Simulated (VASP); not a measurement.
# Ba(110): what the settings do to the level below the vacuum

Aim: find which settings matter for a slab model of Ba(110), and what they cost.

Method: PBE; plane waves and PAW (Ba_sv), in the first sound run; inputs show where later runs differ, in VASP 6.6.1.

### Step 1. The structure

The cell holds 7 atoms: 7 Ba. Cell: a = 4.347 Å, b = 4.347 Å, c = 39.298 Å, α = 90.0°, β = 90.0°, γ = 70.5°. Vacuum lies along c.

### Step 2. The base run

The base run sets the number that all others are held against.

Contents of INCAR:

```
SYSTEM = Ba
PREC = Normal
ENCUT = 350
EDIFF = 1E-06
NELM = 120
ISMEAR = 1
SIGMA = 0.1
LREAL = .FALSE.
ALGO = Normal
GGA = PE
NBANDS = 43
LORBIT = 11
LWAVE = .FALSE.
LCHARG = .FALSE.
KPAR = 4
IDIPOL = 3
LDIPOL = .TRUE.
DIPOL = 0.5 0.5 0.5
LVHAR = .TRUE.
LVACPOTAV = .TRUE.
NEDOS = 1500
```

Contents of POSCAR:

```
Ba
1.0
    3.5496760416     -2.5100000000      0.0000000000
    3.5496760416      2.5100000000      0.0000000000
    0.0000000000      0.0000000000     39.2980562493
Ba
7
Direct
    0.0000000000      0.0000000000      0.2290189607
    0.5000000000      0.5000000000      0.3193459738
    0.0000000000      0.0000000000      0.4096729869
    0.5000000000      0.5000000000      0.5000000000
    0.0000000000      0.0000000000      0.5903270131
    0.5000000000      0.5000000000      0.6806540262
    0.0000000000      0.0000000000      0.7709810393
```

Contents of KPOINTS:

```
Automatic mesh
0
Gamma
6 6 1
0 0 0
```

Potentials, in the order of the species: Ba_sv (PBE family, release 64).

Launch:

```console
$ mpirun -np 4 vasp_std
```

What it wrote:

```text
[banner, memory and clock lines left out]
running    4 mpi-ranks, on    1 nodes
 distrk:  each k-point on    1 cores,    4 groups
 distr:  one band on    1 cores,    1 groups

 POSCAR found type information on POSCAR Ba
 POSCAR found :  1 types and       7 ions
 LDA part: xc-table for (Slater+PW92), standard interpolation
 POSCAR, INCAR and KPOINTS ok, starting setup
 FFT: planning ... GRIDC
 FFT: planning ... GRID_SOFT
 FFT: planning ... GRID
 WAVECAR not read
 entering main loop
       N       E                     dE             d eps       ncg     rms          rms(c)
DAV:   1     0.585887635671E+03    0.58589E+03   -0.22506E+04  1270   0.923E+02
DAV:   2     0.528834491765E+02   -0.53300E+03   -0.52783E+03  1540   0.242E+02
DAV:   3    -0.983048474204E+01   -0.62714E+02   -0.62063E+02  1518   0.850E+01
DAV:   4    -0.135755216569E+02   -0.37450E+01   -0.37140E+01  1796   0.183E+01
DAV:   5    -0.136949133334E+02   -0.11939E+00   -0.11861E+00  1702   0.314E+00    0.465E+00
DAV:   6    -0.193204394759E+02   -0.56255E+01   -0.49683E+01  1825   0.140E+01    0.811E+00
DAV:   7    -0.125810959877E+02    0.67393E+01   -0.47649E+01  1556   0.601E+00    0.300E+00
DAV:   8    -0.126579104700E+02   -0.76814E-01   -0.36110E+00  1489   0.326E+00    0.606E-01
DAV:   9    -0.126470565702E+02    0.10854E-01   -0.47260E-01  1532   0.132E+00    0.415E-01
DAV:  10    -0.126454769624E+02    0.15796E-02   -0.64823E-02  1628   0.551E-01    0.273E-01
DAV:  11    -0.126444741589E+02    0.10028E-02   -0.15668E-02  1532   0.301E-01    0.146E-01
DAV:  12    -0.126431205509E+02    0.13536E-02   -0.98099E-03  1468   0.146E-01    0.851E-02
DAV:  13    -0.126441095558E+02   -0.98900E-03   -0.14410E-03  1516   0.711E-02    0.529E-02
DAV:  14    -0.126455660409E+02   -0.14565E-02   -0.92936E-04  1364   0.707E-02    0.283E-02
DAV:  15    -0.126459098451E+02   -0.34380E-03   -0.21476E-04  1524   0.327E-02    0.169E-02
DAV:  16    -0.126462317592E+02   -0.32191E-03   -0.24380E-04  1436   0.294E-02    0.117E-02
DAV:  17    -0.126462771571E+02   -0.45398E-04   -0.74143E-05  1396   0.147E-02    0.607E-03
DAV:  18    -0.126463349193E+02   -0.57762E-04   -0.35845E-05  1292   0.141E-02    0.592E-03
DAV:  19    -0.126463425568E+02   -0.76375E-05   -0.19893E-05  1180   0.980E-03    0.186E-03
DAV:  20    -0.126463557946E+02   -0.13238E-04   -0.42436E-06  1116   0.399E-03    0.139E-03
DAV:  21    -0.126463761903E+02   -0.20396E-04   -0.30534E-06   958   0.296E-03    0.761E-04
DAV:  22    -0.126463916962E+02   -0.15506E-04   -0.57102E-07   868   0.144E-03    0.500E-04
DAV:  23    -0.126464060754E+02   -0.14379E-04   -0.64600E-07   878   0.108E-03    0.303E-04
DAV:  24    -0.126464103762E+02   -0.43008E-05   -0.17405E-07   851   0.726E-04    0.139E-04
DAV:  25    -0.126464114309E+02   -0.10547E-05   -0.76810E-08   819   0.437E-04    0.636E-05
DAV:  26    -0.126464116082E+02   -0.17728E-06   -0.21204E-08   795   0.251E-04
|                                                                             |
|           W    W    AA    RRRRR   N    N  II  N    N   GGGG   !!!           |
|           W    W   A  A   R    R  NN   N  II  NN   N  G    G  !!!           |
|           W    W  A    A  R    R  N N  N  II  N N  N  G       !!!           |
|           W WW W  AAAAAA  RRRRR   N  N N  II  N  N N  G  GGG   !            |
|           WW  WW  A    A  R   R   N   NN  II  N   NN  G    G                |
|           W    W  A    A  R    R  N    N  II  N    N   GGGG   !!!           |
|                                                                             |
|     Did not find any points to average over, which means that no vacuum     |
|     field-free region was found. Please increase the size of  your cell     |
|     in the dimension of the dipole correction to obtain accurate            |
|     workfunction values.                                                    |
|                                                                             |

   1 F= -.12646412E+02 E0= -.12645500E+02  d E =-.273484E-02
```

The job ended after 98 s (4 MPI ranks of AMD EPYC 7R43, shared host; peak memory 1.4 GiB; 6.4 min of CPU time).

Lines that name or quote the potential files are left out of all logs, and their timing lines are given in words.

OUTCAR, selected parts (step 2):

```text
ion  position               nearest neighbor table
   1  0.000  0.000  0.229-   2 4.35   2 4.35
   2  0.500  0.500  0.319-   1 4.35   1 4.35   3 4.35   3 4.35
   3  0.000  0.000  0.410-   2 4.35   4 4.35   2 4.35   4 4.35
   4  0.500  0.500  0.500-   3 4.35   5 4.35   3 4.35   5 4.35
   5  0.000  0.000  0.590-   4 4.35   6 4.35   4 4.35   6 4.35
   6  0.500  0.500  0.681-   7 4.35   7 4.35   5 4.35   5 4.35
   7  0.000  0.000  0.771-   6 4.35   6 4.35

  LATTYP: Found a base centered orthorhombic cell.
 ALAT       =     5.0200000000
 B/A-ratio  =     1.4142135624
 C/A-ratio  =     7.8282980576

 Subroutine GETGRP returns: Found  8 space group operations
 (whereof  8 operations were pure point group operations)

The static configuration has the point symmetry D_2h.

 Found     13 irreducible k-points:

   k-points           NKPTS =     13   k-points in BZ     NKDIM =     13   number of bands    NBANDS=     43

   dimension x,y,z NGX =    20 NGY =   20 NGZ =  180
   dimension x,y,z NGXF=    40 NGYF=   40 NGZF=  360

   ENCUT  =  350.0 eV  25.72 Ry    5.07 a.u.   6.63  6.63 59.95*2*pi/ulx,y,z

   NELECT =      70.0000    total number of electrons

 k-points in reciprocal lattice and weights: Automatic mesh
   0.00000000  0.00000000  0.00000000       0.028
   0.16666667  0.00000000  0.00000000       0.111
   0.33333333  0.00000000  0.00000000       0.111
   0.50000000  0.00000000  0.00000000       0.056
   0.16666667  0.16666667  0.00000000       0.056
   0.33333333  0.16666667  0.00000000       0.111
   0.50000000  0.16666667  0.00000000       0.111
  -0.33333333  0.16666667  0.00000000       0.111
  -0.16666667  0.16666667  0.00000000       0.056
   0.33333333  0.33333333  0.00000000       0.056
   0.50000000  0.33333333  0.00000000       0.111
  -0.33333333  0.33333333  0.00000000       0.056
   0.50000000  0.50000000  0.00000000       0.028

 dipolmoment           0.000000      0.000000     -0.000000 electrons x Angstroem

 average (electrostatic) potential at core
       1 -41.2573       2 -40.8418       3 -40.8878       4 -40.8606       5 -40.8878
       6 -40.8418       7 -41.2573

 E-fermi :   0.2144

 k-point     1 :       0.0000    0.0000    0.0000
  band No.  band energies     occupation
    ...
     31      -1.9853      2.00000
     32      -1.6210      2.00000
     33      -1.2212      2.00000
     34      -0.9007      2.00000
     35      -0.7263      2.00000
     36       0.6529     -0.00000
     37       0.6547     -0.00000
     38       0.9143     -0.00000
     39       0.9662     -0.00000
     40       1.0871     -0.00000
    ...

 k-point     2 :       0.1667    0.0000    0.0000
  band No.  band energies     occupation
    ...
     31      -1.6460      2.00000
     32      -1.2955      2.00000
     33      -0.8970      2.00000
     34      -0.5548      2.00000
     35      -0.3580      2.00000
     36       0.6845     -0.00000
     37       0.6989     -0.00000
     38       0.8774     -0.00000
     39       0.9067     -0.00000
     40       0.9349     -0.00000
    ...

 k-point     3 :       0.3333    0.0000    0.0000
  band No.  band energies     occupation
    ...
     31      -0.9511      2.00000
     32      -0.7348      2.00000
     33      -0.4568      2.00000
     34      -0.1516      2.00000
     35       0.1397      1.95050
     36       0.6490     -0.00000
     37       0.6709     -0.00000
     38       0.7576     -0.00000
     39       0.7985     -0.00000
     40       0.8640     -0.00000
    ...

  Total        0.2958634     -0.0976232     -0.1081853      0.0000000      0.0000000      0.0000000
  in kB        0.6769216     -0.2233572     -0.2475228      0.0000000      0.0000000      0.0000000
  external PRESSURE =       0.0686805 kB  Pullay stress =       0.0000000 kB

  energy-cutoff  :      350.00
  volume of cell :      700.27
      direct lattice vectors                 reciprocal lattice vectors
     3.549676042 -2.510000000  0.000000000     0.140857925 -0.199203187  0.000000000
     3.549676042  2.510000000  0.000000000     0.140857925  0.199203187  0.000000000
     0.000000000  0.000000000 39.298056249     0.000000000  0.000000000  0.025446551

 POSITION                                       TOTAL-FORCE (eV/Angst)
 -----------------------------------------------------------------------------------
      0.00000      0.00000      9.00000        -0.000000      0.000000      0.053617
      3.54968      0.00000     12.54968         0.000000      0.000000     -0.077903
      0.00000      0.00000     16.09935         0.000000      0.000000      0.008065
      3.54968      0.00000     19.64903         0.000000     -0.000000      0.000000
      0.00000      0.00000     23.19870         0.000000      0.000000     -0.008065
      3.54968      0.00000     26.74838        -0.000000      0.000000      0.077903
      0.00000      0.00000     30.29806         0.000000      0.000000     -0.053617
 -----------------------------------------------------------------------------------
    total drift:                                0.000000      0.000000     -0.000000

  FREE ENERGIE OF THE ION-ELECTRON SYSTEM (eV)
  ---------------------------------------------------
  free  energy   TOTEN  =       -12.6464116082 eV

  energy  without entropy=      -12.6436767650  energy(sigma->0) =      -12.64549999

 vacuum level on the upper side and lower side of the slab         2.639         2.639

 total charge
# of ion       s       p       d       tot
------------------------------------------
    1        2.074   5.552   0.248   7.874
    2        2.068   5.550   0.274   7.892
    3        2.068   5.552   0.271   7.890
    4        2.067   5.551   0.273   7.892
    5        2.068   5.552   0.271   7.890
    6        2.068   5.550   0.274   7.892
    7        2.074   5.552   0.248   7.874
--------------------------------------------------
tot         14.487  38.859   1.859  55.205

[... 3 further parts left out ...]
```

Harder data sets than Ba_sv exist (the GW ones), and pressures, volumes and forces can shift noticeably with them.

This step gave:

| Quantity | Value |
| --- | --- |
| electronic cycles | 26 |
| electrons | 70 |
| free energy (TOTEN) | -12.65 eV |
| energy at zero smearing | -12.65 eV |
| Fermi energy | 0.2144 eV |
| labelled metallic, from the levels on this mesh | yes |
| dipole moment | 0, 0, 0 e·Å |
| vacuum levels | 2.639, 2.639 eV |
| work functions of the upper and lower face | 2.425, 2.425 eV |
| highest filled level below the vacuum | 2.425 eV |

Zero at the Fermi level. Table of planar average of the electrostatic potential by height:

height (Å), planar average of the electrostatic potential (eV) and a bar from the least value:
```
        0       2.43 ##############################
        1       2.43 ##############################
        2       2.43 ##############################
        3       2.42 ##############################
        4       2.42 ##############################
        5       2.40 ##############################
        6       2.27 #############################
        7       1.62 ###########################
        8      -1.43 ###############
        9      -5.21 
       10      -0.88 #################
       11       1.31 ##########################
       12      -3.31 #######
       13      -3.86 #####
       14       1.00 ########################
       15      -0.39 ###################
       16      -5.03 #
       17      -1.39 ###############
       18       1.39 ##########################
       19      -2.81 #########
       20      -4.31 ####
       21       0.75 #######################
       22       0.13 #####################
       23      -4.83 #
       24      -1.98 #############
       25       1.40 ##########################
       26      -2.26 ############
       27      -4.63 ##
       28       0.43 ######################
       29       0.55 #######################
       30      -4.58 ##
       31      -2.96 #########
       32       1.13 #########################
       33       2.17 #############################
       34       2.38 ##############################
       35       2.42 ##############################
       36       2.42 ##############################
       37       2.42 ##############################
       38       2.43 ##############################
       39       2.43 ##############################
```

Density of states in the PAW spheres, an atom over height of the layer and energy from the Fermi level.

Ten even steps from '_' (0.00 states/eV) to '@' (0.94 states/eV), each cell a mean:
```
@@**++++++**@@
==----------==
==============
::::::::::::::
..............
______________
______________
______________
______________
______________
______________
______________
______________
______________
______________
______________
______________
______________
______________
______________
______________
______________
```
Columns: height of the layer (Å) from 9 to 30.3; rows upwards: energy from the Fermi level (eV) from -7.9 to 0.5.

Force by atom:

| atom | x (eV/Å) | y (eV/Å) | z (eV/Å) | size |
| --- | --- | --- | --- | --- |
| Ba1 | 0.0000 | 0.0000 | 0.0536 | 0.0536 |
| Ba2 | 0.0000 | 0.0000 | -0.0779 | 0.0779 |
| Ba3 | 0.0000 | 0.0000 | 0.0081 | 0.0081 |
| Ba4 | 0.0000 | 0.0000 | 0.0000 | 0.0000 |
| Ba5 | 0.0000 | 0.0000 | -0.0081 | 0.0081 |
| Ba6 | 0.0000 | 0.0000 | 0.0779 | 0.0779 |
| Ba7 | 0.0000 | 0.0000 | -0.0536 | 0.0536 |

The highest filled level lies 2.42 eV below the vacuum at the upper face.

Only the dipole across the slab is computed (IDIPOL = 3); zeros along the plane are no results.

The map of layer states is cut here 0.5 eV above the Fermi level, so it leaves out the states above that.

(Part 1 of 5 ends here.)

[Lines on the potential files, build, host, timing and source positions are cut from VASP's logs without a mark.]

[Logs are printed without paths, hosts, clocks, repeated set-up lines and the standing remarks that a program may print on its own settings, such as how far it seeks lower states.]

[Hosts, paths, dates, database ids (printed as entryN), source tags and the programs' standing remarks are cut or masked in the printed files.]

[Runs that stopped without an error message from VASP are left out.]

[In band tables of VASP the shares of atoms and orbitals are scaled to a sum of 1 inside the atoms' spheres.]
